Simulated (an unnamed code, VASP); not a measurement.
**KEu3 in VASP and in the unnamed code**

Contents of INCAR:

```
SYSTEM = KEu3
PREC = Accurate
ENCUT = 520
EDIFF = 1E-6
ISMEAR = -1
SIGMA = 0.05
LREAL = .FALSE.
LASPH = .TRUE.
NELM = 150
ALGO = Normal
ISIF = 2
LWAVE = .FALSE.
LCHARG = .FALSE.
ISPIN = 2
MAGMOM = 7 7 7 0
LORBIT = 11
LMAXMIX = 6
GGA = PE
NBANDS = 42
```

Contents of KPOINTS:

```
regular mesh
0
G
  5 5 5
  0 0 0
```

The input POSCAR:

```
KEu3
1.0
    5.7649034332      0.0000000000      0.0000000000
    0.0000000000      5.7649034332      0.0000000000
    0.0000000000      0.0000000000      5.7649034332
Eu K
3 1
Direct
    0.5000000000      0.5000000000      0.0000000000
    0.5000000000      0.0000000000      0.5000000000
    0.0000000000      0.5000000000      0.5000000000
    0.0000000000      0.0000000000      0.0000000000
```

File input.yaml:

```yaml
crystal:
  lattice:
    - [5.7649034332, 0.0, 0.0]
    - [0.0, 5.7649034332, 0.0]
    - [0.0, 0.0, 5.7649034332]
  atoms:
    - { symbol: Eu, position: [0.5, 0.5, 0.0], spin: 7.0 }
    - { symbol: Eu, position: [0.5, 0.0, 0.5], spin: 7.0 }
    - { symbol: Eu, position: [0.0, 0.5, 0.5], spin: 7.0 }
    - { symbol: K, position: [0.0, 0.0, 0.0] }
hamiltonian:
  xc: pbe
  pseudopotentials: { kind: paw }
magnetization:
  spin_polarized: true
kpoints:
  mp_grid: { grid: [5, 5, 5] }
scf:
  occupations: { method: fermi_dirac, width: 0.05 }
output:
  forces: true
  stress: true
  eigenvalues: true
```

Alike in both runs: task single point; functional PBE; k mesh 5 × 5 × 5; occupations fermi-dirac, width 0.05 eV; collinear spin.

```csv
,VASP,unnamed code
version,VASP 6.6.1,unnamed code
potentials or method,"VASP PAW PBE potentials, release 64 (Eu, K_sv)",unnamed-code PAW
plane-wave cutoff (eV),520,420
valence electrons in the cell,60,60
```

VASP gave:

- gap on the k mesh at the Fermi level (eV): none
- pressure (GPa): 0.1
- net moment per atom (μB): 5.62
- size of the moment on the site where the two differ most (μB): 6.74

Question: Estimate the unnamed code's values.

Answer: gap on the k mesh at the Fermi level (eV): none; pressure (GPa): 0.3; net moment per atom (μB): 5.65; size of the moment on the site where the two differ most (μB): 7.19.

Site moments also hang on the region over which each program counts them. A gap of «none» marks a metal or a gap that the smearing closes.

Spin-orbit coupling is off throughout. Noted on VASP's run: too few bands were computed for a metal, which may touch its energy and stress.

Run times:

|  | VASP | unnamed code |
| --- | --- | --- |
| wall time | not given | 14 s |
| run on | 1 core | 2 threads |
| processor | Intel Xeon 6975P-C (Granite Rapids) | Arm Neoverse V1 |
| launch command | `mpirun -np 1 vasp_std > vasp.out` | `dft run input.yaml --threads 2 --pin off --max-ram 5120MiB --backend cpu --events-out ev --progress --plain --runs-dir out` |

Each time is that of a single run on a shared host, so it is rough. A run may also have computed things that aren't shown. The unnamed code was a development build. These times show the scale of the cost.

A second look at the settings:

There is a warning in the output of the VASP run above:

```
Your highest band is occupied at some k-points! Unless you are
performing a calculation for an insulator or semiconductor, without
unoccupied bands, you have included TOO FEW BANDS!! Please increase
the parameter NBANDS in file INCAR to ensure that the highest band
is unoccupied at all k-points. It is always recommended to include
a few unoccupied bands to accelerate the convergence of
molecular-dynamics runs (even for insulators or semiconductors),
since the presence of unoccupied bands improves wavefunction
prediction and helps to suppress 'band-crossings'.
```

With 42 bands the highest one wasn't always empty. A run without an empty band can't tell whether further states should be occupied, and if they should, its results are off.

The run was repeated with this line in the INCAR, and nothing else changed:

```
NBANDS = 59
```

The warning no longer appears.

|  | first run | second run |
| --- | --- | --- |
| size of the cell's net moment (μB) | 22.48 | 22.60 |

With the change the net moment rises by 0.12 μB. As far as this setting goes, the second run's values are the better ones. The other settings and the input cell are as before, and weren't tested.

Both runs used VASP 6.6.1, the later one in a build with local bug fixes that don't change this comparison.
